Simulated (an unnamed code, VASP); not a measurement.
# CsPbBr3: VASP beside the unnamed code, part 2 of 2

Aim: how closely do two programs agree when they are given the same cell, functional and k mesh? The cell is taken from a series of runs on this material, whose earlier steps may have relaxed, scaled, displaced or heated it; both programs get it as it stands.

VASP 6.6.1 and the unnamed code.

So far: The starting structure; VASP: elastic constants, LDA.

**3. The unnamed code: elastic constants, LDA**

Level of this step: the unnamed code beside VASP: Kohn-Sham DFT, plane waves, LDA (unnamed code).

The unnamed code runs on its default PAW (the set named soft_2) files.

The same cell, functional (in two slightly different forms), mesh and smearing now go to the unnamed code, which takes its cutoff from its data sets.

input.yaml

```yaml
crystal:
  lattice:
    - [5.87, 0.0, 0.0]
    - [0.0, 5.87, 0.0]
    - [0.0, 0.0, 5.87]
  atoms:
    - { symbol: Cs, position: [0.0, 0.0, 0.0] }
    - { symbol: Pb, position: [0.5, 0.5, 0.5] }
    - { symbol: Br, position: [0.0, 0.5, 0.5] }
    - { symbol: Br, position: [0.5, 0.0, 0.5] }
    - { symbol: Br, position: [0.5, 0.5, 0.0] }
kpoints:
  mp_grid: { grid: [4, 4, 4] }
hamiltonian:
  xc: lda
scf:
  occupations: { method: gaussian, width: 0.02 }
output:
  forces: true
  stress: true
  eigenvalues: true
elastic:
  mode: relaxed_ion
  stencil: two_point
```

Command:

```bash
dft run input.yaml --threads 8 --pin off --max-ram 16384MiB --backend cpu --events-out ev --progress --plain --runs-dir out
```

Numbers of over 12 decimals in the logs are rounded to 6 here.

Output:

```text
Engine: dft, x86_64-unknown-linux-gnu
Pseudopotentials: kind: paw
Pseudopotential: Cs, paw, valence charge 9, recommended cutoff 420 eV (normal), Cs.paw
Pseudopotential: Pb, paw, valence charge 14, recommended cutoff 420 eV (normal), Pb.paw
Pseudopotential: Br, paw, valence charge 7, recommended cutoff 420 eV (normal), Br.paw
Functional definition: SPW92
  exchange = slater_x
  correlation = pw_c
Crystal: 5 atoms, lattice volume = 202.262 Å³
Basis set: ecut = 420 eV, 3911 PW (Γ)
Bands: 27, of which v1, the nominal top of the filled ones, is band 22 counted from 1 (21 counted from 0)
Symmetry: 48 space group operations
Space group: Pm-3m (ITA 221), of the structure as read, at distance tolerance 5.9e-5 Å
k-points: 10 of 64
Non-local potential: Cs, projectors of the file, l = 0: 3, l = 1: 2, l = 2: 2, l = 3: 2
Non-local potential: Pb, projectors of the file, l = 0: 2, l = 1: 2, l = 2: 2, l = 3: 2
Non-local potential: Br, projectors of the file, l = 0: 2, l = 1: 2, l = 2: 2
PAW form: soft (Blöchl's): semilocal exchange-correlation on the pseudo side does not see the compensation charge
PAW frozen core: Cs, regenerated for the run's functional, and the local potential with it (the file was generated under x = pbe(κ = 0.804, μ = 0.219515), c = pbe(β = 0.066725))
PAW frozen core: Pb, regenerated for the run's functional, and the local potential with it (the file was generated under x = pbe(κ = 0.804, μ = 0.219515), c = pbe(β = 0.066725))
PAW frozen core: Br, regenerated for the run's functional, and the local potential with it (the file was generated under x = pbe(κ = 0.804, μ = 0.219515), c = pbe(β = 0.066725))
PAW one-centre angular grid: Cs, 194 points (default); XC on 64 Gauss nodes
PAW one-centre angular grid: Pb, 590 points (default); XC on 64 Gauss nodes
PAW one-centre angular grid: Br, 110 points (default); XC on 64 Gauss nodes
Initial density: superposition of atomic densities (neutral atoms: chi_scale 0, normalization atom), corrected by the library's trained network
Initial wavefunctions: pseudopotential atomic-orbital guess
Functional: x = slater, c = lda
SCF iter   1: F=—  HF=-25194.885376 eV  |F-HF|=—  |Δ(HF+E_count)|=         —  Δρ=3.63e-3  dr2=1.76e-2  ethr=1.77e-3  ⟨swp⟩=8.7  Hψ=1494  notcnv=0
preconditioner: auto → Resta (q_TF=auto, 2.116 Å⁻¹)  ε∞=2.8  [insulator: Δε(μ)=1.359 eV  Ē_g=12.566 eV  σ=0.020 eV  W_gap=1.00  n_scr=26 (ndim 8)  ℏωp=16.9 eV  f_vac=0.046  D(μ)=0.00/eV (n_scr^D=0)  ε∞_Penn≈2.8]
SCF iter   2: F=—  HF=-25194.881643 eV  |F-HF|=—  |Δ(HF+E_count)|=   3.73e-3  Δρ=1.91e-3  dr2=5.25e-3  ethr=4.00e-5  ⟨swp⟩=2.9  Hψ=595  notcnv=0  defer=10
SCF iter   3: F=—  HF=-25194.880452 eV  |F-HF|=—  |Δ(HF+E_count)|=   1.19e-3  Δρ=1.97e-4  dr2=9.21e-5  ethr=1.19e-5  ⟨swp⟩=2.7  Hψ=481  notcnv=0  defer=10
SCF iter   4: F=—  HF=-25194.880463 eV  |F-HF|=—  |Δ(HF+E_count)|=   1.09e-5  Δρ=7.07e-5  dr2=1.16e-5  ethr=2.09e-7  ⟨swp⟩=2.1  Hψ=488  notcnv=0  defer=10
SCF iter   5: F=—  HF=-25194.880454 eV  |F-HF|=—  |Δ(HF+E_count)|=   8.48e-6  Δρ=1.65e-5  dr2=9.33e-7  ethr=2.63e-8  ⟨swp⟩=2.0  Hψ=454  notcnv=0  defer=10
SCF iter   6: F=—  HF=-25194.880464 eV  |F-HF|=—  |Δ(HF+E_count)|=   9.45e-6  Δρ=5.29e-6  dr2=9.69e-8  ethr=2.12e-9  ⟨swp⟩=2.0  Hψ=473  notcnv=0  defer=10
SCF iter   7: F=—  HF=-25194.880464 eV  |F-HF|=—  |Δ(HF+E_count)|=   1.54e-8  Δρ=1.17e-6  dr2=4.59e-9  ethr=2.20e-10  ⟨swp⟩=2.6  Hψ=468  notcnv=0  defer=10
SCF iter   8: F=—  HF=-25194.880464 eV  |F-HF|=—  |Δ(HF+E_count)|=  3.86e-10  Δρ=3.97e-7  dr2=3.15e-10  ethr=1.04e-11  ⟨swp⟩=2.0  Hψ=469  notcnv=0  defer=10
SCF iter   9: F=—  HF=-25194.880464 eV  |F-HF|=—  |Δ(HF+E_count)|=  6.55e-11  Δρ=6.79e-8  dr2=9.99e-12  ethr=7.15e-13 (applied; sched 1.00e-12)  ⟨swp⟩=2.3  Hψ=483  notcnv=0  defer=10
SCF iter  10: F=—  HF=-25194.880464 eV  |F-HF|=—  |Δ(HF+E_count)|=  7.28e-12  Δρ=1.11e-8  dr2=2.15e-13  ethr=2.27e-14 (applied; sched 1.00e-12)  ⟨swp⟩=2.0  Hψ=471  notcnv=0  defer=10
[...]
SCF 1 converged in 11 iterations: F = -25194.880464 eV  dr2 = 2.69e-15
  greatest PAW one-centre occupation: 0.982 electrons in one spin orbital (limit 2), on the Pb atom at site 1 (counted from 0), in its partial waves of l = 2
Crystal: 5 atoms, lattice volume = 201.857 Å³
Basis set: ecut = 420 eV, 3903 PW (Γ)
Symmetry: 16 space group operations
k-points: 18 of 64
Initial density: handed on by an earlier stage of this run
Initial wavefunctions: those handed on with the density
[...]
SCF 2 converged in 9 iterations: F = -25194.882970 eV  dr2 = 9.48e-15
Crystal: 5 atoms, lattice volume = 202.667 Å³
[...]
preconditioner: auto → Resta (q_TF=auto, 2.115 Å⁻¹)  ε∞=2.8  [insulator: Δε(μ)=1.377 eV  Ē_g=12.577 eV  σ=0.020 eV  W_gap=1.00  n_scr=26 (ndim 8)  ℏωp=16.9 eV  f_vac=0.042  D(μ)=0.00/eV (n_scr^D=0)  ε∞_Penn≈2.8]
[...]
SCF 3 converged in 5 iterations: F = -25194.877683 eV  dr2 = 7.66e-14
Symmetry: 8 space group operations
k-points: 21 of 64
[...]
preconditioner: auto → Resta (q_TF=auto, 2.116 Å⁻¹)  ε∞=2.8  [insulator: Δε(μ)=1.375 eV  Ē_g=12.583 eV  σ=0.020 eV  W_gap=1.00  n_scr=26 (ndim 8)  ℏωp=16.9 eV  f_vac=0.042  D(μ)=0.00/eV (n_scr^D=0)  ε∞_Penn≈2.8]
[...]
SCF iter   4: F=—  HF=-25194.880445 eV  |F-HF|=—  |Δ(HF+E_count)|=   7.28e-9  Δρ=2.94e-7  dr2=1.68e-10  ethr=2.26e-11  ⟨swp⟩=2.1  Hψ=919  notcnv=0  defer=21
SCF iter   5: F=—  HF=-25194.880445 eV  |F-HF|=—  |Δ(HF+E_count)|=  8.00e-11  Δρ=6.59e-8  dr2=1.03e-11  ethr=3.81e-13 (applied; sched 1.00e-12)  ⟨swp⟩=2.2  Hψ=1000  notcnv=0  defer=21
SCF iter   6: F=—  HF=-25194.880445 eV  |F-HF|=—  |Δ(HF+E_count)|=  1.09e-11  Δρ=1.90e-8  dr2=9.17e-13  ethr=2.35e-14 (applied; sched 1.00e-12)  ⟨swp⟩=2.0  Hψ=987  notcnv=0  defer=21
SCF iter   7: F=-25194.880445 eV  HF=-25194.880445 eV  |F-HF|=7.28e-12  |Δ(HF+E_count)|=  3.64e-12  Δρ=4.26e-9  dr2=6.07e-14  ethr=1.00e-12  ⟨swp⟩=5.0  Hψ=2338  notcnv=0
SCF 4 converged in 7 iterations: F = -25194.880445 eV  dr2 = 6.07e-14
iter 1 solved again at ethr=1.43e-12 eV; its pass at ethr=3.10e-3 eV (dr2=6.31e-10 eV) is discarded
SCF iter   1: F=—  HF=-25194.880445 eV  |F-HF|=—  |Δ(HF+E_count)|=         —  Δρ=2.50e-6  dr2=5.75e-10  ethr=1.43e-12  ⟨swp⟩=4.0  Hψ=3696  notcnv=0  defer=21
SCF iter   2: F=—  HF=-25194.880445 eV  |F-HF|=—  |Δ(HF+E_count)|=   1.58e-8  Δρ=1.26e-6  dr2=1.48e-10  ethr=1.31e-12  ⟨swp⟩=1.0  Hψ=547  notcnv=0  defer=21
SCF iter   3: F=—  HF=-25194.880445 eV  |F-HF|=—  |Δ(HF+E_count)|=   5.36e-9  Δρ=4.76e-8  dr2=9.44e-13  ethr=3.36e-13 (applied; sched 1.00e-12)  ⟨swp⟩=1.0  Hψ=549  notcnv=0  defer=21
SCF iter   4: F=—  HF=-25194.880445 eV  |F-HF|=—  |Δ(HF+E_count)|=  7.28e-12  Δρ=8.85e-9  dr2=1.09e-13  ethr=1.00e-12  ⟨swp⟩=5.2  Hψ=2400  notcnv=0
SCF iter   5: F=-25194.880445 eV  HF=-25194.880445 eV  |F-HF|=0.00e0  |Δ(HF+E_count)|=    0.00e0  Δρ=1.99e-9  dr2=9.64e-15  ethr=1.00e-12  ⟨swp⟩=4.0  Hψ=1872  notcnv=0
SCF 5 converged in 5 iterations: F = -25194.880445 eV  dr2 = 9.64e-15
SCF converged after 11 iterations
Free energy (F): -25194.880464 eV
Harris-Foulkes:  -25194.880464 eV  (|F-HF|=7.28e-12)
Internal energy: -25194.880464 eV  (E = F + TS)
E sigma→0 (E₀):  -25194.880464 eV
Fermi energy:    4.161683 eV
--- Per-component energies (eV) ---
  E_band       = -253.454718
  E_kinetic    = 830.952838
  E_local      = -2670.183577  (includes V_loc(G=0)·N_el)
  E_nonlocal   = 602.046566
  E_hartree    = 975.108211
  E_xc         = -1176.012379
  E_vxc        = -575.025068  (∫ρ·V_xc dr)
  E_paw        = -21484.858872  (= ΣΔE_a)
  E_vpaw       = -391.461945  (= ΣTr[D̂ρ^β])
  E_aug_tail   = 0.000046  (compensation charges beyond the density's cutoff)
  E_ewald      = -2272.745672
  E_core_change = 0.812377  (= ΣΔE_core)
  E_smearing   = -0.000000  (= −TS)
  E_closure    = -0.000000  (closes the sum)
  Σ components = -25194.880464   (vs F -25194.880464, Δ=0.00e0)
--- Forces (eV/Å), atoms counted from 1 ---
  atom   1  Cs    -0.00000000     0.00000000     0.00000000
  atom   2  Pb     0.00000000     0.00000000     0.00000000
  atom   3  Br     0.00000000    -0.00000000    -0.00000000
  atom   4  Br     0.00000000    -0.00000000    -0.00000000
  atom   5  Br     0.00000000     0.00000000     0.00000000
  max |Σ_I F_I| component: 1.19e-28 eV/Å
--- Stress (GPa, compression-positive) ---
       -1.048789       0.000000       0.000000
        0.000000      -1.048789       0.000000
        0.000000       0.000000      -1.048789
  P = ⅓ Tr σ = -1.0488 GPa (-10.488 kbar)
--- Band table (eV; the first three rows and the last of 10) ---
  k-point 0: bands = [... 18 lower, 1.3598, 1.4808, 1.4808, 1.4808, 6.1613, 7.3650, 7.3650, 8.1780, ... 1 higher]
  k-point 1: bands = [... 18 lower, 1.2892, 1.4185, 1.4185, 1.4902, 6.7549, 7.6319, 7.7915, 7.8263, ... 1 higher]
  k-point 2: bands = [... 18 lower, 1.2171, 1.3671, 1.3671, 2.0631, 5.9303, 7.6744, 8.2606, 8.4286, ... 1 higher]
  k-point 9: bands = [... 18 lower, 1.8633, 1.8633, 1.8633, 3.4727, 4.8509, 4.8509, 4.8509, 7.7034, ... 1 higher]
--- Elastic constants: 2 strain directions × 2 members + reference (group order 48) ---
  dense FFT box of the reference and of every strained cell: 40×40×40
  strains applied: 11, 23; error gains: componentwise 1.00 (the most a stress slope's error grows in a printed constant), spectral 1.73 (1 for all six strains in a standard setting)
  C = ∂σ_k/∂η_j (tension-positive GPa; Voigt order 11 22 33 23 13 12):
        50.234      5.287      5.287     -0.000     -0.000     -0.000
         5.287     50.234      5.287     -0.000     -0.000     -0.000
         5.287      5.287     50.234     -0.000     -0.000     -0.000
        -0.000      0.000     -0.000      3.754      0.000     -0.000
        -0.000     -0.000      0.000     -0.000      3.754     -0.000
         0.000     -0.000      0.000      0.000      0.000      3.754
  reference stress σ⁰ (GPa):      1.049      1.049      1.049     -0.000     -0.000     -0.000
  C* (energy form; C + prestress term) asymmetry max|C*_kj − C*_jk| = 1.776e-15 GPa — a small one proves nothing (zero by symmetry where the batch's group is 432, −43m or m−3m); a large one is finite-difference/SCF noise where every solve meets its electron count
  moduli (Voigt/Reuss/Hill, GPa): K = 20.27/20.27/20.27   G = 11.24/5.63/8.44   E = 22.22   ν = 0.317
  mechanically stable: yes (min eigenvalue of sym C = 3.75 GPa)
  strain η (Voigt 11):  stress-route row diagonal C_11 = 50.23 GPa, energy-path curvature d²(F+E_count+ΔE)/dδ²/Ω₀ = 50.23 GPa
         δ    σ_11 (GPa)             F (eV)   n_scf  n_hpsi   n_pw
    -2.000e-3       0.9470      -25194.8829699       9   10264   3964   relax 0 steps, max|allowed force component| 4.20e-29 eV/Å
     2.000e-3       1.1479      -25194.8776832       5    7803   3977   relax 0 steps, max|allowed force component| 1.49e-29 eV/Å
  strain η (Voigt 23):  stress-route row diagonal C_44 = 3.75 GPa, energy-path curvature d²(F+E_count+ΔE)/dδ²/Ω₀ = 3.22 GPa
         δ    σ_23 (GPa)             F (eV)   n_scf  n_hpsi   n_pw
    -2.000e-3      -0.0075      -25194.8804449       7   10548   3970   relax 0 steps, max|allowed force component| 5.68e-30 eV/Å
     2.000e-3       0.0075      -25194.8804449       5    9540   3970   relax 0 steps, max|allowed force component| 1.04e-29 eV/Å
```

It took 2.3 s on 8 threads of AMD EPYC 9B45 (Zen 5), shared host; peak memory 0.72 GiB.

**4. Comparison**

Known differences besides the potentials themselves: the two LDA forms differ slightly; the cutoff is 420 eV in the unnamed code and 500 eV in VASP; VASP's log shows a relativistic correction to its local exchange, the unnamed code's none; VASP takes each elastic constant from one size of strain, the unnamed code from those that its log lists. Total energies have different zeros and are not compared.

The two programs side by side:

```csv
quantity,unnamed code,VASP,difference
C11 (GPa),50.2,52.0,-3.36 %
C22 (GPa),50.2,52.0,-3.36 %
C33 (GPa),50.2,52.0,-3.36 %
C12 (GPa),5.3,6.4,-16.99 %
C13 (GPa),5.3,6.4,-16.99 %
C23 (GPa),5.3,6.4,-16.99 %
C44 (GPa),3.8,3.8,+0.11 %
C55 (GPa),3.8,3.8,+0.11 %
C66 (GPa),3.8,3.8,+0.11 %
```

**5. Summary of results**

| Item | Value |
| --- | --- |
| difference in C12 (elastic constants, LDA) | -17 % |

In words: The difference in C12 is -17 % (elastic constants, LDA), beyond the 5 % picked in this series as the mark of a large difference. How closely two codes agree says nothing of how well the functional describes the real material.

**Going back: elastic constants of a cell under stress**

This part doesn't show the input or log of the run discussed here.

The cell of VASP's elastic run of CsPbBr3 at LDA isn't at equilibrium: it stands at a pressure of -1.0 GPa. IBRION = 6 differentiates the stress times the volume, which gives the slope of stress against strain only at zero stress. Otherwise the constants that change the volume, C11 to C33, come out too low in a compressed cell and too high in a stretched one, each by about the size of the stress along its axis, and VASP doesn't warn of it.

The slopes can be measured directly. The cell is stretched and compressed by 1 % along x, y and z, the atoms are relaxed in each of the six cells, and the stresses are differenced. Six more cells at 0.5 % test the step. Changes to INCAR:

```diff
-ISIF = 3
+ISIF = 2
-IBRION = 6
+IBRION = 2
-NFREE = 2
-POTIM = 0.015
-NSW = 1
+NSW = 40
-KPAR = 2
+KPAR = 4
+EDIFFG = -0.002
```

KPAR shares the k points among the ranks. The first run was on 2 MPI ranks of Intel Xeon Platinum 8259CL at 2.50GHz (Skylake/Cascade Lake), shared host. The new runs used another build of VASP 6.6.1, on 4 MPI ranks of AMD EPYC (Zen 3) in a virtual machine, shared host. In GPa, with Cij and Cji averaged:

| constant | first run | from ±1 % | from ±0.5 % | unnamed code |
| --- | --- | --- | --- | --- |
| C11 | 52.0 | 50.8 | 50.7 | 50.2 |
| C12 | 6.4 | 5.3 | 5.3 | 5.3 |
| mean of the nine (Voigt bulk modulus) | 21.6 | 20.5 | 20.4 | 20.3 |

Halving the strain moves no constant by more than 0.2 GPa. On average the direct constants lie 1.1 GPa below the first ones, close to the 1.0 GPa expected from the pressure. The unnamed code's mean less VASP's goes from -1.3 to -0.2 GPa. The shear constants weren't repeated. Relaxing the cell to zero stress before an elastic run avoids the question.

[Lines on the potential files, build, host, timing and source positions are cut from VASP's logs without a mark.]

[Logs are printed without paths, hosts, clocks, repeated set-up lines and the standing remarks that a program may print on its own settings, such as how far it seeks lower states.]

[Hosts, paths, dates, database ids (printed as entryN), source tags and the programs' standing remarks are cut or masked in the printed files.]

[VASP runs that did not converge can be left out without a line of their own.]
